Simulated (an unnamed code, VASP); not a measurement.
# Cross-check of As between VASP and the unnamed code, part 2 of 2

One calculation is typed for both programs; each brings its own data sets. How far apart do they land? The cell is taken from a series of runs on this material, whose earlier steps may have relaxed, scaled, displaced or heated it; both programs get it as it stands.

VASP 6.6.1 and the unnamed code.

So far: Set-up; the unnamed code: zone-centre phonons, PBE, pair 1; VASP: zone-centre phonons, PBE, pair 1; Side by side.

## (5) the unnamed code: zone-centre phonons, PBE, pair 2

Level of this step: the unnamed code beside VASP: Kohn-Sham DFT, plane waves, PBE (unnamed code).

Second derivatives magnify differences that forces hide, and they need a tight electronic threshold.

The cell is taken from a series of runs on this material, whose earlier steps may have relaxed, scaled, displaced or heated it; both programs get it as it stands.

File input.yaml:

```yaml
crystal:
  lattice:
    - [3.4980515778, 0.0, 0.0]
    - [-1.7490257889, 3.1230943609, 0.0]
    - [0.0, 0.0, 26.58]
  atoms:
    - { symbol: As, position: [0.3343732054, 0.6687464107, 0.4026578025] }
    - { symbol: As, position: [0.6656267946, 0.3312535893, 0.3497876452] }
  periodic: [true, true, false]
kpoints:
  mp_grid: { grid: [9, 9, 1] }
hamiltonian:
  xc: pbe
  pseudopotentials: { kind: paw, paw: { folder: soft_1 } }
scf:
  occupations: { method: fixed }
output:
  eigenvalues: true
phonons:
  method: dfpt
```

Started as:

```console
$ dft run input.yaml --threads 4 --pin off --max-ram 16384MiB --backend cpu --events-out ev --progress --plain --runs-dir out
```

Numbers of over 12 decimals in the logs are rounded to 6 here.

The program printed:

```text
[...]
Crystal: 2 atoms, lattice volume = 290.380 Å³
Basis set: ecut = 420 eV, 5607 PW (Γ), exchange–correlation on 48×48×360 points (8 copies of the dense FFT grid, shifted against one another)
Bands: 19, of which v1, the nominal top of the filled ones, is band 15 counted from 1 (14 counted from 0)
Symmetry: 4 space group operations
[...]
k-point 24: bands = [... 11 lower, -13.5526, -8.6863, -8.6121, -6.1062, -2.3545, -2.2349, -0.5095, 1.6596]
  ° read free of the cell's end (the report's vacuum.weakly_bound_levels)
[...]
ASR residual: 1.190e-4 → 0.000e0 eV/Å²; symmetrization residual: 2.456e-6 eV/Å²
[...]
ASR residual per site (eV/Å²): 1.19e-4 1.19e-4
  Γ frequencies (cm⁻¹): 0.00 0.00 0.00 237.44 243.24 308.49
[...]
[key lines of the parts left out:]
SCF converged after 8 iterations
Free energy (F): -9712.262053 eV
Fermi energy:    -5.030184 eV
```

Elapsed: 15 s, on 4 threads of Intel Xeon Platinum 8488C (Sapphire Rapids), shared host; peak memory 0.94 GiB.

## (6) VASP: zone-centre phonons, PBE, pair 2

The same cell, functional and mesh now go to VASP, with its own data sets.

File INCAR:

```
SYSTEM = As
PREC = Accurate
ENCUT = 500
EDIFF = 1E-08
NELM = 120
ISMEAR = 0
SIGMA = 0.01
LREAL = .FALSE.
ALGO = Normal
GGA = PE
NBANDS = 11
LORBIT = 11
LWAVE = .FALSE.
LCHARG = .FALSE.
ISIF = 2
LDIPOL = .TRUE.
IDIPOL = 3
DIPOL = 0.5 0.5 0.376
LVHAR = .TRUE.
IBRION = 8
LASPH = .TRUE.
GGA_COMPAT = .FALSE.
EFERMI = MIDGAP
NELMDL = -8
KPAR = 2
```

File POSCAR:

```
As
1.0
    3.4980515778      0.0000000000      0.0000000000
   -1.7490257889      3.1230943609      0.0000000000
    0.0000000000      0.0000000000     26.5800000000
As
2
Direct
    0.3343732054      0.6687464107      0.4026578025
    0.6656267946      0.3312535893      0.3497876452
```

File KPOINTS:

```
Automatic mesh
0
Gamma
9 9 1
0 0 0
```

PAW data sets: As (PBE family, release 64).

Started as:

```console
$ mpirun -np 2 vasp_std
```

The program printed:

```text
[... set-up lines as in an earlier step ...]
 entering main loop
       N       E                     dE             d eps       ncg     rms          rms(c)
DAV:   1     0.640488034643E+02    0.64049E+02   -0.28084E+03   550   0.566E+02
DAV:   2    -0.306769462918E+01   -0.67116E+02   -0.59140E+02   859   0.919E+01
DAV:   3    -0.931932357112E+01   -0.62516E+01   -0.62410E+01   845   0.393E+01
DAV:   4    -0.937781475317E+01   -0.58491E-01   -0.58426E-01   770   0.452E+00
[...]
DAV:  24    -0.931231803215E+01   -0.71637E-07   -0.29752E-10   688   0.631E-05    0.813E-06
DAV:  25    -0.931231804470E+01   -0.12553E-07    0.43652E-10   618   0.219E-05    0.418E-06
DAV:  26    -0.931231805001E+01   -0.53116E-08    0.46455E-10   541   0.134E-05
   1 F= -.93123181E+01 E0= -.93123181E+01  d E =0.000000E+00
 Linear response reoptimize wavefunctions to high precision
DAV:   1    -0.931231805041E+01   -0.39643E-09    0.49985E-10   701   0.338E-06
DAV:   2    -0.931231805042E+01   -0.90949E-11    0.49668E-10   434   0.571E-07
 Linear response DOF=           3
 Linear response progress:
[...]
RMM:   7    -0.375707659179E-01    0.10158E-05    0.16722E-10  1050   0.372E-04    0.160E-04
RMM:   8    -0.375704967232E-01    0.26919E-06   -0.31396E-09  1040   0.292E-04    0.281E-05
RMM:   9    -0.375705019459E-01   -0.52227E-08   -0.96560E-10  1066   0.592E-05    0.939E-06
 first order change of Fermi-energy   0.12889E+01
 force on displaced ion       1 direction 2 :   0.000  -7.949  -0.272
 Linear response progress:
  Degree of freedom:   3/  3
       N       E                     dE             d eps       ncg     rms          rms(c)
RMM:   1    -0.638716157043E-01   -0.63872E-01    0.26554E-02  1307   0.938E-01
RMM:   2    -0.626723855203E-01    0.11992E-02   -0.12228E-03  1015   0.209E-01    0.147E-01
RMM:   3    -0.605169003149E-01    0.21555E-02   -0.36863E-03  1014   0.191E-01    0.886E-02
RMM:   4    -0.601039570619E-01    0.41294E-03   -0.18687E-04   974   0.635E-02    0.452E-02
[...]
RMM:  21    -0.602996862285E-01   -0.22525E-07    0.17143E-09   907   0.230E-06    0.690E-07
RMM:  22    -0.602997093653E-01   -0.23137E-07   -0.39183E-10   924   0.308E-06    0.304E-07
RMM:  23    -0.602997080974E-01    0.12678E-08   -0.10840E-09   811   0.175E-06    0.200E-07
 first order change of Fermi-energy   0.32450E+01
 force on displaced ion       1 direction 3 :  -0.000  -0.274 -13.416
 Linear response finished
```

Parts of OUTCAR (step 6):

```text
  Total        1.2745519      0.2672600      0.1230731      0.0000000      0.0044917      0.0000000
  in kB        7.0323716      1.4746139      0.6790587      0.0000000      0.0247832      0.0000000
  external PRESSURE =       3.0620147 kB  Pullay stress =       0.0000000 kB

 POSITION                                       TOTAL-FORCE (eV/Angst)
 -----------------------------------------------------------------------------------
      0.00000      2.08856     10.70264         0.000000      0.003203      0.089102
      1.74903      1.03454      9.29736         0.000000     -0.003203     -0.089102
 -----------------------------------------------------------------------------------
    total drift:                               -0.000000     -0.000000     -0.000001

[... 2 further parts left out ...]
```

## (7) Side by side

What differs besides the data sets and the points named for the pairs above, as far as they apply: the data sets hold 30 valence electrons in the unnamed code (on its PAW soft_1 files) and 10 in VASP. Total energies have different zeros and are not compared.

Compared:

| quantity | unnamed code | VASP | difference |
| --- | --- | --- | --- |
| optical mode 1 (cm⁻¹) | 237.4 | 240.0 | -1.07 % |
| optical mode 2 (cm⁻¹) | 243.2 | 245.8 | -1.04 % |
| optical mode 3 (cm⁻¹) | 308.5 | 312.2 | -1.20 % |

Modes are paired by rising frequency, not by their patterns, so a pair may set unlike modes beside each other; they are those without the splitting of longitudinal modes. Where the cell holds vacuum, a pressure given here is an average over it and none of the material.

## (8) VASP: zone-centre phonons, PBE, pair 3

Second derivatives magnify differences that forces hide, and they need a tight electronic threshold.

INCAR is that of step 6.

File POSCAR:

```
As
1.0
    3.6062387400      0.0000000000      0.0000000000
   -1.8031193700      3.0294015301      0.0000000000
    0.0000000000      0.0000000000     26.5800000000
As
2
Direct
    0.3321760964      0.6643521928      0.4026572827
    0.6678239036      0.3356478072      0.3497881650
```

KPOINTS is that of step 6.

Started as:

```console
$ mpirun -np 2 vasp_std
```

The program printed:

```text
[... set-up lines as in an earlier step ...]
 entering main loop
       N       E                     dE             d eps       ncg     rms          rms(c)
DAV:   1     0.639736189689E+02    0.63974E+02   -0.27434E+03   550   0.561E+02
DAV:   2    -0.230116203959E+01   -0.66275E+02   -0.58633E+02   854   0.928E+01
DAV:   3    -0.929510195636E+01   -0.69939E+01   -0.69653E+01   836   0.406E+01
DAV:   4    -0.937796325292E+01   -0.82861E-01   -0.82825E-01   727   0.499E+00
[...]
DAV:  24    -0.931266925987E+01   -0.68304E-07   -0.28395E-10   675   0.609E-05    0.913E-06
DAV:  25    -0.931266927168E+01   -0.11810E-07    0.44100E-10   615   0.200E-05    0.426E-06
DAV:  26    -0.931266927713E+01   -0.54453E-08    0.46906E-10   568   0.136E-05
   1 F= -.93126693E+01 E0= -.93126693E+01  d E =0.000000E+00
 Linear response reoptimize wavefunctions to high precision
DAV:   1    -0.931266927758E+01   -0.45463E-09    0.50215E-10   713   0.339E-06
DAV:   2    -0.931266927763E+01   -0.52069E-10    0.50280E-10   423   0.490E-07
 Linear response DOF=           3
 Linear response progress:
[...]
RMM:   9    -0.370988327345E-01   -0.18142E-07   -0.24537E-10  1068   0.576E-05    0.889E-06
RMM:  10    -0.370988164297E-01    0.16305E-07   -0.10433E-10  1066   0.224E-05    0.208E-06
RMM:  11    -0.370988196985E-01   -0.32687E-08    0.84151E-11  1017   0.537E-06    0.650E-07
 first order change of Fermi-energy  -0.87230E+00
 force on displaced ion       1 direction 2 :  -0.000  -8.333   0.284
 Linear response progress:
  Degree of freedom:   3/  3
       N       E                     dE             d eps       ncg     rms          rms(c)
RMM:   1    -0.639233433520E-01   -0.63923E-01    0.26235E-02  1304   0.939E-01
RMM:   2    -0.626779808570E-01    0.12454E-02   -0.12172E-03  1014   0.210E-01    0.147E-01
RMM:   3    -0.605221263142E-01    0.21559E-02   -0.36817E-03  1015   0.191E-01    0.886E-02
RMM:   4    -0.601095223222E-01    0.41260E-03   -0.18655E-04   980   0.635E-02    0.453E-02
[...]
RMM:  21    -0.603055958766E-01   -0.25750E-07    0.31917E-09   906   0.208E-06    0.721E-07
RMM:  22    -0.603056154806E-01   -0.19604E-07   -0.59576E-10   907   0.266E-06    0.277E-07
RMM:  23    -0.603056158508E-01   -0.37023E-09   -0.65223E-10   821   0.148E-06    0.140E-07
 first order change of Fermi-energy   0.33014E+01
 force on displaced ion       1 direction 3 :   0.000   0.281 -13.414
 Linear response finished
```

From OUTCAR (step 8):

```text
  Total        0.3005533      1.2389784      0.1230323      0.0000000     -0.0045613      0.0000000
  in kB        1.6583104      6.8360941      0.6788339      0.0000000     -0.0251671      0.0000000
  external PRESSURE =       3.0577461 kB  Pullay stress =       0.0000000 kB

 POSITION                                       TOTAL-FORCE (eV/Angst)
 -----------------------------------------------------------------------------------
     -0.00000      2.01259     10.70263         0.000000     -0.003214      0.089112
      1.80312      1.01681      9.29737         0.000000      0.003214     -0.089112
 -----------------------------------------------------------------------------------
    total drift:                               -0.000000      0.000000     -0.000000

[... 1 part as in an earlier step ...]

[... 1 further part left out ...]
```

## (9) the unnamed code: zone-centre phonons, PBE, pair 3

The same cell, functional and mesh now go to the unnamed code, which takes its cutoff from its data sets.

The cell is taken from a series of runs on this material, whose earlier steps may have relaxed, scaled, displaced or heated it; both programs get it as it stands.

input.yaml, the sections that differ from step 5:

```yaml
crystal:
  lattice:
    - [3.60623874, 0.0, 0.0]
    - [-1.80311937, 3.0294015301, 0.0]
    - [0.0, 0.0, 26.58]
  atoms:
    - { symbol: As, position: [0.3321760964, 0.6643521928, 0.4026572827] }
    - { symbol: As, position: [0.6678239036, 0.3356478072, 0.349788165] }
  periodic: [true, true, false]
# kpoints, hamiltonian, scf, output, phonons: as in step 5
```

Started as:

```console
$ dft run input.yaml --threads 4 --pin off --max-ram 16384MiB --backend cpu --events-out ev --progress --plain --runs-dir out
```

The program printed:

```text
[...]
Crystal: 2 atoms, lattice volume = 290.380 Å³
Basis set: ecut = 420 eV, 5625 PW (Γ), exchange–correlation on 60×60×360 points (8 copies of the dense FFT grid, shifted against one another)
Bands: 19, of which v1, the nominal top of the filled ones, is band 15 counted from 1 (14 counted from 0)
Symmetry: 4 space group operations
[...]
k-point 24: bands = [... 11 lower, -13.5483, -8.6335, -8.6016, -6.1599, -2.3628, -2.1336, -0.1116, 1.6073]
  ° read free of the cell's end (the report's vacuum.weakly_bound_levels)
[...]
ASR residual: 1.369e-4 → 0.000e0 eV/Å²; symmetrization residual: 1.168e-6 eV/Å²
[...]
ASR residual per site (eV/Å²): 1.28e-4 1.37e-4
  Γ frequencies (cm⁻¹): 0.00 0.00 0.00 237.53 243.12 308.49
[...]
[key lines of the parts left out:]
SCF converged after 8 iterations
Free energy (F): -9712.262402 eV
Fermi energy:    -5.041078 eV
```

Elapsed: 16 s, on 4 threads of Intel Xeon Platinum 8488C (Sapphire Rapids), shared host; peak memory 1 GiB.

## (10) Differences

What differs besides the data sets and the points named for the pairs above, as far as they apply: the data sets hold 30 valence electrons in the unnamed code (on its PAW soft_1 files) and 10 in VASP. Total energies have different zeros and are not compared.

The two programs side by side:

| quantity | unnamed code | VASP | difference |
| --- | --- | --- | --- |
| optical mode 1 (cm⁻¹) | 237.5 | 240.2 | -1.09 % |
| optical mode 2 (cm⁻¹) | 243.1 | 245.7 | -1.06 % |
| optical mode 3 (cm⁻¹) | 308.5 | 312.2 | -1.20 % |

Modes are paired by rising frequency, not by their patterns, so a pair may set unlike modes beside each other; they are those without the splitting of longitudinal modes. Where the cell holds vacuum, a pressure given here is an average over it and none of the material.

## (11) Results

* r.m.s. difference of the optical zone-centre modes, each program's sorted by frequency (zone-centre phonons, PBE, pair 1): 3.4 cm⁻¹
* difference in optical mode 3 (zone-centre phonons, PBE, pair 1): -1.3 %
* r.m.s. difference of the optical zone-centre modes, each program's sorted by frequency (zone-centre phonons, PBE, pair 2): 3.0 cm⁻¹
* difference in optical mode 3 (zone-centre phonons, PBE, pair 2): -1.2 %
* r.m.s. difference of the optical zone-centre modes, each program's sorted by frequency (zone-centre phonons, PBE, pair 3): 3.0 cm⁻¹
* difference in optical mode 3 (zone-centre phonons, PBE, pair 3): -1.2 %

In words: The r.m.s. difference of the optical zone-centre modes, each program's sorted by frequency is 3.4 cm⁻¹ (zone-centre phonons, PBE, pair 1). The data sets hold unlike numbers of valence electrons (30 in the unnamed code and 10 in VASP), so part of the differences may come from the potentials. Among the rows given in per cent, the largest difference of the zone-centre phonons, PBE, pair 1 pair is in optical mode 3, -1.3 %. Among the rows given in per cent, the largest difference of the zone-centre phonons, PBE, pair 2 pair is in optical mode 3, -1.2 %. Among the rows given in per cent, the largest difference of the zone-centre phonons, PBE, pair 3 pair is in optical mode 3, -1.2 %. 3 further pairs of this series are not shown here. Such differences can come from data sets, numerical settings and the points named under the comparisons, not from the functional's error against experiment.

## Rerun: the dipole correction in a response run

Step 3, named below, is in an earlier part.

The input of VASP's phonon run in step 8 combines linear response (IBRION = 8) with the dipole correction (LDIPOL). VASP doesn't warn of that, but in this version the combination can spoil the modes that move atoms along the normal.

The rerun leaves the dipole correction out. Changes to INCAR:

```diff
-LDIPOL = .TRUE.
-IDIPOL = 3
-DIPOL = 0.5 0.5 0.376
-LVHAR = .TRUE.
```

The runs side by side:

| run | LDIPOL |
| --- | --- |
| first run | on |
| rerun | off |
| finite displacements | on |

The modes in cm⁻¹, with imaginary ones negative and each column sorted, so that a row need not be the same vibration throughout:

| no. | first run | rerun | finite displacements | unnamed code, unchanged |
| --- | --- | --- | --- | --- |
| 1 | 0.0 | 0.0 | 0.0 | 0.0 |
| 2 | 0.0 | 0.0 | 0.0 | 0.0 |
| 3 | 0.0 | 0.0 | 0.0 | 0.0 |
| 4 | 240.2 | 240.1 | 240.1 | 237.5 |
| 5 | 245.7 | 245.7 | 245.7 | 243.1 |
| 6 | 312.2 | 312.1 | 312.1 | 308.5 |

Finite displacements (IBRION = 6) are an independent check, and do work with the dipole correction. Row by row, the rerun and that check differ by at most 0.1 cm⁻¹. The first run was on 2 MPI ranks of Intel Xeon 6975P-C (Granite Rapids), shared host. The new runs used another build of VASP 6.6.1, on 2 MPI ranks of AMD EPYC (Zen 5) in a virtual machine, shared host.

Other runs of this study shared this setting, and were rerun too (modes are numbered from the lowest):

| run | quantity | first | rerun |
| --- | --- | --- | --- |
| PBE phonon run, first cell vector 3.498 Å (step 3) | mode 4 (cm⁻¹) | 248.3 | 248.2 |
|  | mode 6 (cm⁻¹) | 318.4 | 318.3 |
| PBE phonon run, first cell vector 3.498 Å (step 6) | mode 4 (cm⁻¹) | 240.0 | 240.0 |
|  | mode 5 (cm⁻¹) | 245.8 | 245.8 |

Row by row, the first run and the rerun differ by at most 0.2 cm⁻¹. Row by row, the rerun and the unnamed code differ by at most 3.7 cm⁻¹. The other numbers above are still those of the first settings.

[Lines on the potential files, build, host, timing and source positions are cut from VASP's logs without a mark.]

[Logs are printed without paths, hosts, clocks, repeated set-up lines and the standing remarks that a program may print on its own settings, such as how far it seeks lower states.]

[Hosts, paths, dates, database ids (printed as entryN), source tags and the programs' standing remarks are cut or masked in the printed files.]

[VASP runs that did not converge can be left out without a line of their own.]
